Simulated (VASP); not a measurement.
# GW on Silicon: a test of the settings, part 3 of 3

Aim: test the GW correction to the gap of Silicon. The starting structure is a measured crystal structure from the Crystallography Open Database. Cell and atoms stay as given.

VASP 6.6.1.

Results so far: G0W0 (response cutoff 100 eV, 4×4×4 mesh) 1.07 eV; G0W0 (response cutoff 160 eV, 4×4×4 mesh) 1.16 eV; G0W0 (response cutoff 240 eV, 4×4×4 mesh) 1.20 eV; GW0 with iterated eigenvalues (response cutoff 160 eV, 4×4×4 mesh) 1.25 eV; G0W0 (response cutoff 100 eV, 5×5×5 mesh) 0.96 eV.

**7. G0W0 (response cutoff 100 eV, 4×4×4 mesh, 12 empty bands)**

Level of this step: G0W0 on LDA; plane waves and PAW (Si_GW) (VASP).

It reads the orbitals and their derivatives (WAVECAR and WAVEDER) of a run with the empty bands, which follows a ground-state run; neither is shown.

File INCAR:

```
SYSTEM = Si
PREC = Accurate
ENCUT = 300
ISMEAR = 0
SIGMA = 0.01
LREAL = .FALSE.
GGA = CA
NBANDS = 16
ALGO = EVGW0
NELMGW = 1
ENCUTGW = 100
NOMEGA = 40
PRECFOCK = Fast
NBANDSGW = 16
LWAVE = .FALSE.
LCHARG = .FALSE.
```

File POSCAR:

```
Si
1.0
    0.0000000000      2.7154800000      2.7154800000
    2.7154800000      0.0000000000      2.7154800000
    2.7154800000      2.7154800000      0.0000000000
Si
2
Direct
    0.7500000000      0.7500000000      0.7500000000
    0.5000000000      0.5000000000      0.5000000000
```

File KPOINTS:

```
Automatic mesh
0
Gamma
4 4 4
0 0 0
```

Potentials, in the order of the species: Si_GW (LDA family, release 64).

Run with:

```sh
> mpirun -np 8 vasp_std
```

What it wrote:

```text
[banner, memory and clock lines left out]
running    8 mpi-ranks, on    1 nodes
[...]
[... a notice as in an earlier step ...]

 [... a notice as in an earlier step ...]

 LDA part: xc-table for (Slater(with rela. corr.)+CA(PZ))
 , standard interpolation
 found WAVECAR, reading the header
 POSCAR, INCAR and KPOINTS ok, starting setup
[...]
reading WAVECAR
 the WAVECAR file was read successfully
 initial charge from wavefunction
 available memory per node:     95.08 GB, setting MAXMEM to     97359

 The Fermi energy was updated, please check that it is located mid-gap
 values below the HOMO (VB) or above the LUMO (CB) will cause erroneous energies
 E-fermi :   5.7532

 calculate exact exchange contribution
 the WAVEDER file was read successfully
 [... a notice as in an earlier step ...]

energies w=
    0.000    0.000    0.351    0.000    0.699    0.000    1.043    0.000
    1.382    0.000    1.714    0.000    2.038    0.000    2.355    0.000
[...]
total number of BLAS operations          3.53 Gflops
NQ=   4    0.2500    0.2500    0.0000,
|.........|.........|.........|.........|.........|.........|.........|.........
 performed         78000 updates of chi_q(r,r)
 total number of BLAS operations          4.92 Gflops
NQ=   5    0.5000    0.2500    0.0000,
|.........|.........|.........|.........|.........|.........|.........|.........
 performed        113000 updates of chi_q(r,r)
 total number of BLAS operations          7.24 Gflops
NQ=   6   -0.2500    0.2500    0.0000,
|.........|.........|.........|.........|.........|.........|.........|.........
 performed        144000 updates of chi_q(r,r)
 total number of BLAS operations          9.44 Gflops
NQ=   7    0.5000    0.5000    0.0000,
|.........|.........|.........|.........|.........|.........|.........|.........
 performed        161000 updates of chi_q(r,r)
 total number of BLAS operations         10.62 Gflops
NQ=   8   -0.2500    0.5000    0.2500,
|.........|.........|.........|.........|.........|.........|.........|.........
 performed        184000 updates of chi_q(r,r)
 total number of BLAS operations         12.50 Gflops
 resolving degeneracies of screened two electron integrals

 calculate QP shifts <psi_nk| G(iteration)W_0 |psi_nk>: iteration 1
 entering main loop
```

Wall time 4.4 s (8 MPI ranks of AMD EPYC 7R43, shared host); peak memory 0.68 GiB.

OUTCAR, selected parts (step 7):

```text
 QP shifts <psi_nk| G(iteration)W_0 |psi_nk>: iteration 1
 for sc-GW calculations column KS-energies equals QP-energies in previous step
 and V_xc(KS)=  KS-energies - (<T + V_ion + V_H > + <T+V_H+V_ion>^1  + <V_x>^1)
 k-point   1 :       0.0000    0.0000    0.0000
  band No.  KS-energies  QP-energies   sigma(KS)   V_xc(KS)     V^pw_x(r,r')   Z            occupation Imag(sigma)
      1      -6.5091      -6.3416     -10.3532     -10.6010     -17.4769       0.6756       2.0000       1.4431
      2       5.4643       5.9653     -10.9276     -11.5712     -12.9883       0.7785       2.0000       0.0932
      3       5.4643       5.9653     -10.9276     -11.5712     -12.9883       0.7785       2.0000       0.0932
      4       5.4643       5.9653     -10.9276     -11.5712     -12.9883       0.7785       2.0000       0.0932
      5       7.9712       9.0931      -8.8460     -10.3120      -5.5851       0.7653       0.0000      -0.1083
      6       7.9712       9.0931      -8.8460     -10.3120      -5.5851       0.7653       0.0000      -0.1083
      7       7.9712       9.0931      -8.8460     -10.3120      -5.5851       0.7653       0.0000      -0.1083
      8       8.6628      10.0115      -9.5950     -11.3696      -5.8979       0.7600       0.0000      -0.1489
    ...

[... 1 part as in an earlier step ...]

[... 2 further parts left out ...]
[key lines of the parts left out:]
E-fermi :   5.7532
```

G0W0 (response cutoff 100 eV, 4×4×4 mesh, 12 empty bands): the quasiparticle gap on this mesh is 0.963 eV, +0.385 eV from the LDA gap on the same points, with 16 bands.

**8. All runs side by side**

```csv
run,LDA gap on the mesh (eV),GW gap (eV),correction (eV),bands
"G0W0 (response cutoff 100 eV, 4×4×4 mesh)",0.578,1.066,0.489,96
"G0W0 (response cutoff 160 eV, 4×4×4 mesh)",0.578,1.16,0.582,192
"G0W0 (response cutoff 240 eV, 4×4×4 mesh)",0.578,1.2,0.622,344
"GW0 with iterated eigenvalues (response cutoff 160 eV, 4×4×4 mesh)",0.578,1.25,0.672,192
"G0W0 (response cutoff 100 eV, 5×5×5 mesh)",0.47,0.96,0.49,96
"G0W0 (response cutoff 100 eV, 4×4×4 mesh, 12 empty bands)",0.578,0.963,0.385,16
```

**9. What came out**

```
gap, G0W0 (response cutoff 100 eV, 4×4×4 mesh)                          : 1.066 eV
gap, G0W0 (response cutoff 160 eV, 4×4×4 mesh)                          : 1.160 eV
gap, G0W0 (response cutoff 240 eV, 4×4×4 mesh)                          : 1.200 eV
gap, GW0 with iterated eigenvalues (response cutoff 160 eV, 4×4×4 mesh) : 1.250 eV
gap, G0W0 (response cutoff 100 eV, 5×5×5 mesh)                          : 0.960 eV
gap, G0W0 (response cutoff 100 eV, 4×4×4 mesh, 12 empty bands)          : 0.963 eV
```

**Reading.** The correction to the LDA gap of Silicon is +0.489 eV at a response cutoff of 100 eV, +0.582 eV at a response cutoff of 160 eV, +0.622 eV at a response cutoff of 240 eV. The number of bands rises with the cutoff. On a 5×5×5 mesh in place of 4×4×4 the correction is +0.490 eV against +0.489 eV. The LDA gap lies between other k-points on the two meshes (0.0000 0.0000 0.0000 to 0.4000 0.4000 0.0000 against 0.0000 0.0000 0.0000 to 0.5000 0.5000 0.0000), so the two corrections belong to different transitions. Iterating the eigenvalues in G raises the gap by +0.090 eV. With 12 empty bands alone, a slip made on purpose, the correction is +0.385 eV against +0.489 eV. Errors of the two band edges can cancel in a gap, so a value close to the better runs would prove nothing. VASP warns in its log that the frequency grid doesn't suit these quasiparticle energies and asks for more k-points, so these gaps are no firm results. From a response cutoff of 160 to 240 eV the correction still moves by +0.040 eV, so cutoff and bands aren't shown to be converged. The LDA gap along the bands, from another run on this structure, is 0.479 eV. On the 4×4×4 mesh it is 0.578 eV, so this mesh misses the band edges. On the 5×5×5 mesh it is 0.470 eV, so this mesh comes close to the edges. Further runs on this material are not shown.

**Rerun on a finer frequency grid**

The main run discussed here is from an earlier part, so its input isn't shown above.

The log of the run of evGW0 on LDA for Si with 192 bands and a gap of 1.250 eV holds a warning that should have been acted on:

```text
 -----------------------------------------------------------------------------
|                                                                             |
|           W    W    AA    RRRRR   N    N  II  N    N   GGGG   !!!           |
|           W    W   A  A   R    R  NN   N  II  NN   N  G    G  !!!           |
|           W    W  A    A  R    R  N N  N  II  N N  N  G       !!!           |
|           W WW W  AAAAAA  RRRRR   N  N N  II  N  N N  G  GGG   !            |
|           WW  WW  A    A  R   R   N   NN  II  N   NN  G    G                |
|           W    W  A    A  R    R  N    N  II  N    N   GGGG   !!!           |
|                                                                             |
|     Automatic setting of frequency mesh for GW failed. Frequency mesh       |
|     properly not suitable for determining QP energies. Consider             |
|     increasing number of kpoints.                                           |
|                                                                             |
 -----------------------------------------------------------------------------
```

With NOMEGA = 40 and the range left to VASP, the grid reaches 190 eV, and near 10 eV its points lie 0.85 eV apart. Its first step, 0.33 eV, is too large beside a starting gap of 0.58 eV. The warning suggests more k points, but the grid itself can be refined on the same mesh. Unless CSHIFT is set, fewer frequencies also mean a wider broadening of the response, and a wide broadening shifts the quasiparticle levels.

The cure is more frequencies, with the end of the grid's dense part (OMEGAMAX) set by hand. CSHIFT is fixed as well, or the broadening would change with every grid. After a fresh ground state and empty bands, the GW step runs with these changes:

```diff
-NOMEGA = 40
+NOMEGA = 384
+MAXMEM = 1400
+OMEGAMAX = 30
+CSHIFT = 0.2
```

MAXMEM only caps each rank's memory. Started by `mpirun -np 8 vasp_std`, it gives these band edges in OUTCAR:

```text
 k-point   1 :       0.0000    0.0000    0.0000
  band No. old QP-enery  QP-energies   sigma(KS)   T+V_ion+V_H  V^pw_x(r,r')   Z            occupation Imag(sigma)
    ...
      4       4.9797       4.9777     -12.0584      17.0355     -12.9883       0.7611       2.0000       0.0102
    ...
 k-point   7 :       0.5000    0.5000    0.0000
  band No. old QP-enery  QP-energies   sigma(KS)   T+V_ion+V_H  V^pw_x(r,r')   Z            occupation Imag(sigma)
    ...
      5       6.2016       6.2014      -9.0742      15.2755      -5.0487       0.7772       0.0000      -0.0489
```

One finer run alone wouldn't show convergence, so it is part of a series:

| run | NOMEGA | OMEGAMAX (eV) | CSHIFT (eV) | spacing near 10 eV (eV) | grid warning | gap (eV) | wall time |
| --- | --- | --- | --- | --- | --- | --- | --- |
| first run | 40 | default | default | 0.85 | yes | 1.250 | 69 s |
| the same again | 40 | default | default | 0.85 | yes | 1.250 | 2.3 min |
| test | 192 | 30 | 0.4 | 0.21 | no | 1.238 | 2.3 min |
| test | 192 | 30 | 0.2 | 0.21 | no | 1.225 | 2.1 min |
| rerun | 384 | 30 | 0.2 | 0.15 | no | 1.224 | 3.2 min |

Doubling the grid from 192 to 384 points moves the gap by 2 meV, and the warning is gone. Halving the broadening from 0.4 to 0.2 eV moves it by 13 meV. So the frequency integration is now good to about 0.02 eV. Differences are taken before rounding. The first run was on 8 MPI ranks of AMD EPYC 7R43 (Zen 3), shared host. The new runs used another build of VASP 6.6.1, on 8 MPI ranks of AMD EPYC (Zen 4) in a virtual machine, shared host.

Each of these GW runs was repeated in this way:

| run | first gap (eV) | rerun (eV) | change (eV) | direct gap (eV) | NOMEGA | last doubling (eV) | wall time, on various hosts |
| --- | --- | --- | --- | --- | --- | --- | --- |
| G0W0 on LDA, 16 bands, ENCUTGW 100 eV, 4×4×4 mesh (step 7) | 0.963 | 0.945 | -0.017 | 3.128 → 3.097 | 40 → 384 | +0.001 | 4.4 s (8 ranks) → 16 s (4 ranks) |
| G0W0 on LDA, 96 bands, ENCUTGW 100 eV, 4×4×4 mesh | 1.066 | 1.056 | -0.010 | 3.123 → 3.091 | 40 → 384 | -0.002 | 9.6 s (8 ranks) → 19 s (4 ranks) |
| G0W0 on LDA, 192 bands, ENCUTGW 160 eV, 4×4×4 mesh | 1.160 | 1.139 | -0.020 | 3.180 → 3.148 | 40 → 384 | -0.003 | 19 s (8 ranks) → 2.9 min (8 ranks) |
| evGW0 on LDA, 192 bands, ENCUTGW 160 eV, 4×4×4 mesh | 1.250 | 1.224 | -0.026 | 3.286 → 3.247 | 40 → 384 | -0.002 | 69 s (8 ranks) → 3.2 min (8 ranks) |
| G0W0 on LDA, 344 bands, ENCUTGW 240 eV, 4×4×4 mesh | 1.200 | 1.174 | -0.026 | 3.214 → 3.172 | 40 → 384 | -0.002 | 46 s (8 ranks) → 2 min (8 ranks) |
| G0W0 on LDA, 96 bands, ENCUTGW 100 eV, 5×5×5 mesh | 0.960 | 0.949 | -0.011 | 3.127 → 3.103 | 40 → 384 | 0.000 | 23 s (8 ranks) → 28 s (8 ranks) |

The largest change is 0.026 eV, so the coarse grid happened to matter little for the gaps themselves, which only the reruns could show. Differences between these gaps change by up to 0.016 eV. The reruns keep the bands, response cutoff and k mesh of the first, so they say nothing about convergence in those.

[Lines on the potential files, build, host, timing and source positions are cut from VASP's logs without a mark.]

[Logs are printed without paths, hosts, clocks, repeated set-up lines and the standing remarks that a program may print on its own settings, such as how far it seeks lower states.]

[Hosts, paths, dates, database ids (printed as entryN), source tags and the programs' standing remarks are cut or masked in the printed files.]
